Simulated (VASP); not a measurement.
# PtSeO in VASP: further runs

Aim: see how the results for PtSeO move with the level of theory and the settings. Levels: LDA, PBE, PBEsol. Tasks: relaxation of cell and atoms, single point.

Everything below comes from runs of VASP 6.6.1. Logs are shortened: lines on timing, memory, paths and dates and some standing lists are left out, and cuts for length are marked.

## (1) The cell of the first run

The cell holds a slab with vacuum, 3 atoms: a = 3.481 Å, b = 3.481 Å, c = 29.296 Å, α = 90.00°, β = 90.00°, γ = 120.00°.

## (2) Relaxation of cell and atoms, LDA

The input, INCAR:

```
SYSTEM = PtSeO
PREC = Accurate
ENCUT = 600
EDIFF = 1E-6
ISMEAR = -1
SIGMA = 0.02
LREAL = .False.
LASPH = .True.
NELM = 60
ALGO = Normal
ISIF = 3
LWAVE = .False.
LCHARG = .False.
LDIPOL = .True.
IDIPOL = 3
DIPOL = 0.5 0.5 0.307
GGA = CA
IBRION = 2
NSW = 80
EDIFFG = -0.005
```

The input, KPOINTS:

```
regular mesh
0
Gamma
  12 12 1
  0 0 0
```

The input, POSCAR:

```
PtSeO
1.0
    3.4809974777      0.0000000000      0.0000000000
   -1.7404987389      3.0146322462      0.0000000000
    0.0000000000      0.0000000000     29.2963762120
Pt O Se
1 1 1
Direct
    0.0000000000      0.0000000000      0.3113037595
    0.3333333333      0.6666666667      0.3434865359
    0.6666666667      0.3333333333      0.2668253954
```

Potentials or basis: VASP PAW LDA potentials, release 64 (Pt, O, Se).

On the command line:

```sh
$ cat potpaw_LDA.64/Pt/POTCAR potpaw_LDA.64/O/POTCAR potpaw_LDA.64/Se/POTCAR > POTCAR
$ mpirun -np 1 vasp_std > vasp.out
```

OUTCAR:

```text
SYSTEM = PtSeO
   PREC = Accurate
   ENCUT = 600
   EDIFF = 1E-6
   ISMEAR = -1
   LREAL = .False.
   LASPH = .True.
   NELM = 60
   ISIF = 3
   GGA = CA
   IBRION = 2
   NSW = 80
   EDIFFG = -0.005

 ion  position               nearest neighbor table
   1  0.000  0.000  0.311-   2 2.22   2 2.22   2 2.22   3 2.40   3 2.40   3 2.40
   2  0.333  0.667  0.343-   1 2.22   1 2.22   1 2.22
   3  0.667  0.333  0.267-   1 2.40   1 2.40   1 2.40

  LATTYP: Found a hexagonal cell.
 ALAT       =     3.4809974777
 C/A-ratio  =     8.4160865958

  Lattice vectors:

 A1 = (   3.4809974777,   0.0000000000,   0.0000000000)
 A2 = (  -1.7404987389,   3.0146322462,   0.0000000000)
 A3 = (   0.0000000000,   0.0000000000,  29.2963762120)

Analysis of symmetry for initial positions (statically):
=====================================================================
 Subroutine PRICEL returns:
 Original cell was already a primitive cell.

 Routine SETGRP: Setting up the symmetry group for a
 hexagonal supercell.

 Subroutine GETGRP returns: Found  6 space group operations
 (whereof  6 operations were pure point group operations)
 out of a pool of 24 trial point group operations.

The static configuration has the point symmetry C_3v.

Analysis of symmetry for dynamics (positions and initial velocities):
=====================================================================
 Subroutine PRICEL returns:
 Original cell was already a primitive cell.

 Routine SETGRP: Setting up the symmetry group for a
 hexagonal supercell.

 Subroutine GETGRP returns: Found  6 space group operations
 (whereof  6 operations were pure point group operations)
 out of a pool of 24 trial point group operations.

The dynamic configuration has the point symmetry C_3v.

 Subroutine INISYM returns: Found  6 space group operations
 (whereof  6 operations are pure point group operations),
 and found     1 'primitive' translations

----------------------------------------------------------------------------------------

                                     Primitive cell

  volume of cell :     307.4340

  direct lattice vectors                    reciprocal lattice vectors
     3.480997478  0.000000000  0.000000000     0.287273980  0.165857710  0.000000000
    -1.740498739  3.014632246  0.000000000     0.000000000  0.331715419  0.000000000
     0.000000000  0.000000000 29.296376212     0.000000000  0.000000000  0.034133914

  length of vectors
     3.480997478  3.480997478 29.296376212     0.331715419  0.331715419  0.034133914

  position of ions in fractional coordinates (direct lattice)
     0.000000000  0.000000000  0.311303759
     0.333333333  0.666666667  0.343486536
     0.666666667  0.333333333  0.266825395

  ion indices of the primitive-cell ions
   primitive index   ion index
                 1           1
                 2           2
                 3           3

----------------------------------------------------------------------------------------

 KPOINTS: regular mesh

Automatic generation of k-mesh.
 Grid dimensions read from file:
 generate k-points for:   12   12    1

 Generating k-lattice:

  Cartesian coordinates                     Fractional coordinates (reciprocal lattice)
     0.023939498  0.013821476  0.000000000     0.083333333 -0.000000000  0.000000000
     0.000000000  0.027642952  0.000000000     0.000000000  0.083333333  0.000000000
     0.000000000  0.000000000  0.034133914     0.000000000  0.000000000  1.000000000

  Length of vectors
     0.027642952  0.027642952  0.034133914

  Shift w.r.t. Gamma in fractional coordinates (k-lattice)
     0.000000000  0.000000000  0.000000000

 Subroutine IBZKPT returns following result:
 ===========================================

 Found     19 irreducible k-points:

 Following reciprocal coordinates:
            Coordinates               Weight
  0.000000  0.000000  0.000000      1.000000
  0.083333  0.000000  0.000000      6.000000
  0.166667  0.000000  0.000000      6.000000
  0.250000  0.000000  0.000000      6.000000
  0.333333  0.000000  0.000000      6.000000
  0.416667  0.000000  0.000000      6.000000
[... 11 lines left out ...]
  0.333333  0.250000  0.000000     12.000000
  0.333333  0.333333  0.000000      2.000000
   k-points           NKPTS =     19   k-points in BZ     NKDIM =     19   number of bands    NBANDS=     15
   number of dos      NEDOS =    301   number of ions     NIONS =      3
   total plane-waves  NPLWV = 188160
   dimension x,y,z NGX =    28 NGY =   28 NGZ =  240
   dimension x,y,z NGXF=    56 NGYF=   56 NGZF=  480
   ions per type =               1   1   1
   NGX,Y,Z   is equivalent  to a cutoff of  13.37, 13.37, 13.62 a.u.
   NGXF,Y,Z  is equivalent  to a cutoff of  26.74, 26.74, 27.24 a.u.
 SYSTEM =  PtSeO
   PREC   = accura    normal or accurate (medium, high low for compatibility)
   ISTART =      0    job   : 0-new  1-cont  2-samecut
   ICHARG =      2    charge: 1-file 2-atom 10-const
   ISPIN  =      1    spin polarized calculation?
   LNONCOLLINEAR =      F non collinear calculations
   LSORBIT =      F    spin-orbit coupling
   LASPH  =      T    aspherical Exc in radial PAW
   ENCUT  =  600.0 eV  44.10 Ry    6.64 a.u.   6.95  6.95 58.51*2*pi/ulx,y,z
   NELM   =     60;   NELMIN=  2; NELMDL= -5     # of ELM steps
   EDIFF  = 0.1E-05   stopping-criterion for ELM
   LREAL  =      F    real-space projection
   EDIFFG = -.5E-02   stopping-criterion for IOM
   NSW    =     80    number of steps for IOM
   IBRION =      2    ionic relax: 0-MD 1-quasi-New 2-CG
   NFREE  =      1    steps in history (QN), initial steepest desc. (CG)
   ISIF   =      3    stress and relaxation
   ISYM   =      2    0-nonsym 1-usesym 2-fastsym
   POTIM  = 0.5000    time-step for ionic-motion
   TEBEG  =    0.0;   TEEND  =   0.0 temperature during run
   PSTRESS=    0.0 pullay stress
   NELECT =      22.0000    total number of electrons
   NUPDOWN=      -1.0000    fix difference up-down
   EMIN   =  10.00;   EMAX   =-10.00  energy-range for DOS
   EFERMI =   0.00;   METHOD = LEGACY
   ISMEAR =    -1;   SIGMA  =   0.02  broadening in eV -4-tet -1-fermi 0-gaus
   EFERMI_NEDOS =   21; number of points for ismear=-14 and -15
   IALGO  =     38    algorithm
   IMIX   =      4    mixing-type and parameters
     AMIX     =   0.40;   BMIX     =  1.00
     AMIX_MAG =   1.60;   BMIX_MAG =  1.00
  volume/ion in A,a.u.               =     102.48       691.56
  Fermi-wavevector in a.u.,A,eV,Ry     =   0.679670  1.284391  6.285238  0.461952
  Thomas-Fermi vector in A             =   1.757936
   LORBIT       =      0    0 simple, 1 ext, 2 COOP (PROOUT), +10 PAW based schemes
   GGA     = CA    functional components
   LHFCALC =     F    Hartree Fock is set to
   AEXX    =    0.0000 exact exchange contribution
   IVDW    =     0    specifies the selected vdW correction
   LEPSILON=     F    determine dielectric tensor
   LRPA    =     F    only Hartree local field effects (RPA)
 conjugate gradient relaxation of ions
 non-spin polarized calculation
  energy-cutoff  :      600.00
  volume of cell :      307.43
 maximum number of plane-waves:     10311
 NGX is ok and might be reduce to    28
   NGX = 13   NGY = 13   NGZ =117

--------------------------------------- Ionic step        1  -------------------------------------------

 number of electron      22.0000001 magnetization

 dipolmoment           0.000000      0.000000      0.165509 electrons x Angstroem

 Free energy of the ion-electron system (eV)
  ---------------------------------------------------
  ext. energy  EPLUGINS =         0.00000000
  ---------------------------------------------------
  free energy    TOTEN  =       -17.77525215 eV

  energy without entropy =      -17.77525215  energy(sigma->0) =      -17.77525215

------------------------ aborting loop because EDIFF is reached ----------------------------------------

  FORCE on cell =-STRESS in cart. coord.  units (eV):
  Direction    XX          YY          ZZ          XY          YZ          ZX
  --------------------------------------------------------------------------------------
  -------------------------------------------------------------------------------------
  Total       -2.9002074     -2.9002074     -1.6569254      0.0000000      0.0000000     -0.0000000
  in kB      -15.1142878    -15.1142878     -8.6349850      0.0000000      0.0000000     -0.0000000
  external PRESSURE =     -12.9545202 kB  Pullay stress =       0.0000000 kB
[... 92 lines left out ...]
  FREE ENERGIE OF THE ION-ELECTRON SYSTEM (eV)
  ---------------------------------------------------
  free  energy   TOTEN  =       -17.8438097644 eV

  energy  without entropy=      -17.8438097643  energy(sigma->0) =      -17.84380976

 dipolmoment          -0.000000     -0.000000      0.156665 electrons x Angstroem

[... ionic steps 4 to 53 ...]

--------------------------------------- Ionic step       54  -------------------------------------------

 number of electron      22.0000000 magnetization

------------------------ aborting loop because EDIFF is reached ----------------------------------------
[... 69 lines left out ...]
--------------------------------------- Ionic step       56  -------------------------------------------

 number of electron      22.0000000 magnetization

 dipolmoment          -0.000000      0.000000      0.156838 electrons x Angstroem

 Free energy of the ion-electron system (eV)
  ---------------------------------------------------
  ext. energy  EPLUGINS =         0.00000000
  ---------------------------------------------------
  free energy    TOTEN  =       -17.85598412 eV

  energy without entropy =      -17.85598411  energy(sigma->0) =      -17.85598412

 E-fermi :  -3.4466     XC(G=0):  -3.0204

 val. band max:       -3.8401930802   @ k =   0.1667   0.1667   0.0000
 cond. band min:      -3.1009745284   @ k =   0.3333   0.3333   0.0000
 fundamental gap:      0.7392185518
 Fermi energy:        -3.4466161914

 k-point     1 :       0.0000    0.0000    0.0000
  band No.  band energies     occupation
      1     -21.1646      2.00000
      2     -18.1457      2.00000
      3     -10.0563      2.00000
      4     -10.0563      2.00000
      5      -9.6358      2.00000
      6      -6.9229      2.00000
      7      -6.9229      2.00000
      8      -5.7958      2.00000
      9      -4.7320      2.00000
     10      -4.7320      2.00000
     11      -4.2889      2.00000
     12      -0.5571      0.00000
     13      -0.5571      0.00000
     14       0.0827      0.00000
[... 313 lines left out ...]
      4      -9.7645      2.00000
      5      -8.8466      2.00000
      6      -8.0039      2.00000
      7      -7.2931      2.00000
      8      -7.2884      2.00000
      9      -5.5623      2.00000
     10      -5.2079      2.00000
     11      -4.2162      2.00000
     12      -3.1010      0.00000
     13      -0.9899      0.00000
     14       2.6591      0.00000
     15       4.0241      0.00000

------------------------ aborting loop because EDIFF is reached ----------------------------------------

 vacuum level on the upper side and lower side of the slab       (xc-potential included)         1.377        -1.393

  FORCE on cell =-STRESS in cart. coord.  units (eV):
  Direction    XX          YY          ZZ          XY          YZ          ZX
  --------------------------------------------------------------------------------------
  -------------------------------------------------------------------------------------
  Total       -0.0002888     -0.0002888     -0.0107403      0.0000000      0.0000000     -0.0000000
  in kB       -0.0021623     -0.0021623     -0.0804036      0.0000000      0.0000000     -0.0000000
  external PRESSURE =      -0.0282427 kB  Pullay stress =       0.0000000 kB
[... 18 lines left out ...]
  FREE ENERGIE OF THE ION-ELECTRON SYSTEM (eV)
  ---------------------------------------------------
  free  energy   TOTEN  =       -17.8559841155 eV

  energy  without entropy=      -17.8559841148  energy(sigma->0) =      -17.85598412

 reached required accuracy - stopping structural energy minimisation

 vacuum level on the upper side and lower side of the slab         4.031         1.213
```

Run time: 45 min. Hardware: 1 thread of Intel Xeon 6975P-C (Granite Rapids), shared host; peak memory 0.49 GiB.

What came out:

| Quantity | Value |
| --- | --- |
| Free energy | -17.8560 eV |
| Relaxed cell | a = 3.410 Å, b = 3.410 Å, c = 21.248 Å, α = 90.00°, β = 90.00°, γ = 120.00° |
| Space group after relaxing (to 0.1 Å) | P3m1 (No. 156) |
| Energy gained by relaxing | 26.9 meV/atom |
| Ionic steps | 56 |
| Band gap on the k mesh | 0.74 eV (least direct gap 1.12 eV) |

Step by step:
| step | energy change (eV) | largest force (eV/Å) | pressure (GPa) | volume (Å³) |
| --- | --- | --- | --- | --- |
| 1 | 0.0000 | 0.7812 | -1.30 | 307.43 |
| 3 | -0.0686 | 0.3606 | -0.05 | 294.46 |
| 5 | -0.0714 | 0.1534 | 0.00 | 292.94 |
| 7 | -0.0719 | 0.0316 | -0.01 | 293.27 |
| 9 | -0.0720 | 0.0345 | 0.03 | 292.63 |
| 11 | -0.0720 | 0.0070 | 0.00 | 292.68 |
| 13 | -0.0720 | 0.0078 | 0.00 | 292.68 |
| 15 | -0.0720 | 0.0059 | -0.01 | 292.62 |
| 17 | -0.0721 | 0.0222 | -0.02 | 292.50 |
| 19 | -0.0721 | 0.0222 | -0.01 | 292.23 |
| 21 | -0.0722 | 0.0327 | 0.01 | 291.14 |
| 23 | -0.0724 | 0.0529 | 0.03 | 289.62 |
| 25 | -0.0725 | 0.0363 | 0.01 | 289.06 |
| 27 | -0.0726 | 0.0720 | -0.07 | 286.82 |
| 29 | -0.0727 | 0.0400 | -0.03 | 287.47 |
| 31 | -0.0731 | 0.0472 | -0.04 | 283.88 |
| 33 | -0.0745 | 0.0814 | -0.05 | 269.45 |
| 35 | -0.0732 | 0.1775 | 0.07 | 249.55 |
| 37 | -0.0737 | 0.1634 | 0.01 | 245.07 |
| 39 | -0.0740 | 0.1460 | -0.05 | 238.56 |
| 41 | -0.0764 | 0.1018 | -0.04 | 233.94 |
| 43 | -0.0799 | 0.1740 | 0.11 | 215.69 |
| 45 | -0.0806 | 0.0484 | -0.03 | 213.71 |
| 47 | -0.0804 | 0.1177 | 0.05 | 214.78 |
| 49 | -0.0806 | 0.0636 | -0.02 | 213.94 |
| 51 | -0.0807 | 0.0089 | 0.02 | 213.95 |
| 53 | -0.0807 | 0.0117 | 0.02 | 213.95 |
| 55 | -0.0807 | 0.0052 | -0.01 | 214.05 |
| 56 | -0.0807 | 0.0017 | 0.00 | 214.02 |

Final structure:
```cif
data_structure
_symmetry_space_group_name_H-M 'P 1'
_symmetry_Int_Tables_number 1
_cell_length_a 3.4104
_cell_length_b 3.4104
_cell_length_c 21.2479
_cell_angle_alpha 90.000
_cell_angle_beta 90.000
_cell_angle_gamma 120.000
_cell_volume 214.02
loop_
_atom_site_label
_atom_site_type_symbol
_atom_site_fract_x
_atom_site_fract_y
_atom_site_fract_z
_atom_site_occupancy
Pt1 Pt 0.00000 0.00000 0.31322 1
O1 O 0.33333 0.66667 0.35629 1
Se1 Se 0.66667 0.33333 0.25211 1
```

Levels at points of the mesh, in eV from the valence-band top:
```
           k point  band 9  band 10  band 11  band 12  band 13  band 14
(0.00, 0.00, 0.00)   -0.89    -0.89    -0.45     3.28     3.28     3.92
(0.50, 0.00, 0.00)   -2.02    -1.86    -1.05     2.14     2.81     5.14
```

Caveat: the volume moved by over 15 % at a fixed basis, so the end points are rough; spin-orbit coupling is left out, which moves the levels of the heavy elements.

## (3) Single point, LDA

This run uses another cell than the first one.

The input, INCAR:

```
PREC = Accurate ; ENCUT = 520
EDIFF = 1E-7 ; ISMEAR = -1
SIGMA = 0.02 ; LREAL = F
LASPH = T ; NELM = 60
ALGO = Normal ; ISIF = 2
LWAVE = F ; LCHARG = F
LDIPOL = T ; IDIPOL = 3
DIPOL = 0.5 0.5 0.307 ; NBANDS = 18
```

The input, KPOINTS:

```
regular mesh
0
Gamma
  12 12 1
```

The input, POSCAR:

```
PtSeO
1.0
    3.4077550753      0.0000000000      0.0000000000
   -1.7038775377      2.9512024651      0.0000000000
    0.0000000000      0.0000000000     29.2963762120
Pt O Se
1 1 1
Direct
    0.0000000000      0.0000000000      0.3115411830
    0.3333333333      0.6666666667      0.3427306668
    0.6666666667      0.3333333333      0.2673438411
```

Potentials or basis: VASP PAW LDA potentials, release 64 (Pt, O, Se).

On the command line:

```sh
$ cat potpaw_LDA.64/Pt/POTCAR potpaw_LDA.64/O/POTCAR potpaw_LDA.64/Se/POTCAR > POTCAR
$ mpirun -np 1 vasp_std > vasp.out
```

It took 3.4 min on 1 thread of Intel Xeon 6975P-C (Granite Rapids), shared host; peak memory 0.4 GiB.

The run converged. Its results:

```yaml
Free_energy: -17.8432 eV
Largest_force: 0.082 eV/Å
Band_gap_on_the_k_mesh: 0.75 eV (least direct gap 1.12 eV)
```

Forces in eV/Å, atoms in the order of the input:
```
Pt   0.000  0.000  0.051
O    0.000  0.000  0.031
Se   0.000  0.000 -0.082
```

Levels at points of the mesh, in eV from the valence-band top:
```tsv
k point	band 9	band 10	band 11	band 12	band 13	band 14
(0.00, 0.00, 0.00)	-0.90	-0.90	-0.45	3.30	3.30	3.93
(0.50, 0.00, 0.00)	-2.03	-1.87	-1.05	2.15	2.83	5.15
```

Caveat: spin-orbit coupling is left out, which moves the levels of the heavy elements.

## (4) Single point, PBE

This run uses another cell than the first one.

The input, INCAR:

```
SYSTEM = PtSeO
ALGO = Normal
DIPOL = 0.5 0.5 0.307
EDIFF = 1E-6
ENCUT = 520
GGA = PE
IDIPOL = 3
ISIF = 2
ISMEAR = -1
LASPH = .True.
LCHARG = .False.
LDIPOL = .True.
LREAL = .False.
LWAVE = .False.
NBANDS = 18
NELM = 80
PREC = Accurate
SIGMA = 0.02
```

The input, KPOINTS:

```
k-points
0
Gamma
  12 12 1
  0 0 0
```

The input, POSCAR:

```
PtSeO
1.0
    3.4379100751      0.0000000000      0.0000000000
   -1.7189550376      2.9773174610      0.0000000000
    0.0000000000      0.0000000000     29.2963762120
Pt O Se
1 1 1
Direct
    0.0000000000      0.0000000000      0.3114578267
    0.3333333333      0.6666666667      0.3434677413
    0.6666666667      0.3333333333      0.2666901228
```

Potentials or basis: VASP PAW PBE potentials, release 64 (Pt, O, Se).

On the command line:

```sh
$ cat potpaw_PBE.64/Pt/POTCAR potpaw_PBE.64/O/POTCAR potpaw_PBE.64/Se/POTCAR > POTCAR
$ mpirun -np 1 vasp_std > vasp.out
```

Wall time 2.9 min (1 thread of Intel Xeon 6975P-C (Granite Rapids), shared host); peak memory 0.49 GiB.

It converged, with:

| Item | Value |
| --- | --- |
| Free energy | -15.2121 eV |
| Largest force | 0.336 eV/Å |
| Band gap on the k mesh | 0.81 eV (least direct gap 1.19 eV) |

Forces on the atoms (eV/Å):
```
Pt   0.000  0.000  0.055
O    0.000  0.000  0.281
Se   0.000  0.000 -0.336
```

Levels at points of the mesh, in eV from the valence-band top:
```tsv
k point	band 7	band 8	band 9	band 10	band 11	band 12	band 13	band 14	band 15	band 16
(0.00, 0.00, 0.00)	-2.96	-1.86	-0.82	-0.82	-0.43	3.19	3.19	3.89	5.01	5.45
(0.50, 0.00, 0.00)	-2.72	-2.71	-1.93	-1.80	-1.02	2.09	2.75	5.18	6.70	8.46
```

Caveat: spin-orbit coupling is left out, which moves the levels of the heavy elements.

(Part 1 of 2 ends here.)

A closer look at the VASP input:

There is a fault in the input of one of the VASP runs behind these results (PtSeO, LDA, 12×12×1 mesh). ISIF = 3 relaxes the whole cell, including the vector across the vacuum. That length has no physical value to relax to, so the relaxed volume means nothing, and if the vacuum shrinks the periodic images begin to interact. Only the in-plane vectors should relax.

So the calculation was run again with this line in the INCAR, and nothing else changed:

```
LATTICE_CONSTRAINTS = .TRUE. .TRUE. .FALSE.
```

|  | first run | second run |
| --- | --- | --- |
| length of the vector across the vacuum (Å) | 21.248 | 29.296 |
| relaxed length of the first cell vector (Å) | 3.410 | 3.411 |
| relaxed length of the second cell vector (Å) | 3.410 | 3.411 |
| gap on the k mesh (eV) | 0.74 | 0.74 |

The first run's third vector and volume are artefacts of the relaxation. The in-plane vectors agree to 0.002 Å, so those stand.

Both runs used VASP 6.6.1, the later one in a build with local bug fixes that don't change this comparison. The second took 16 min on one core of an Intel Xeon Platinum 8375C, on a shared host.
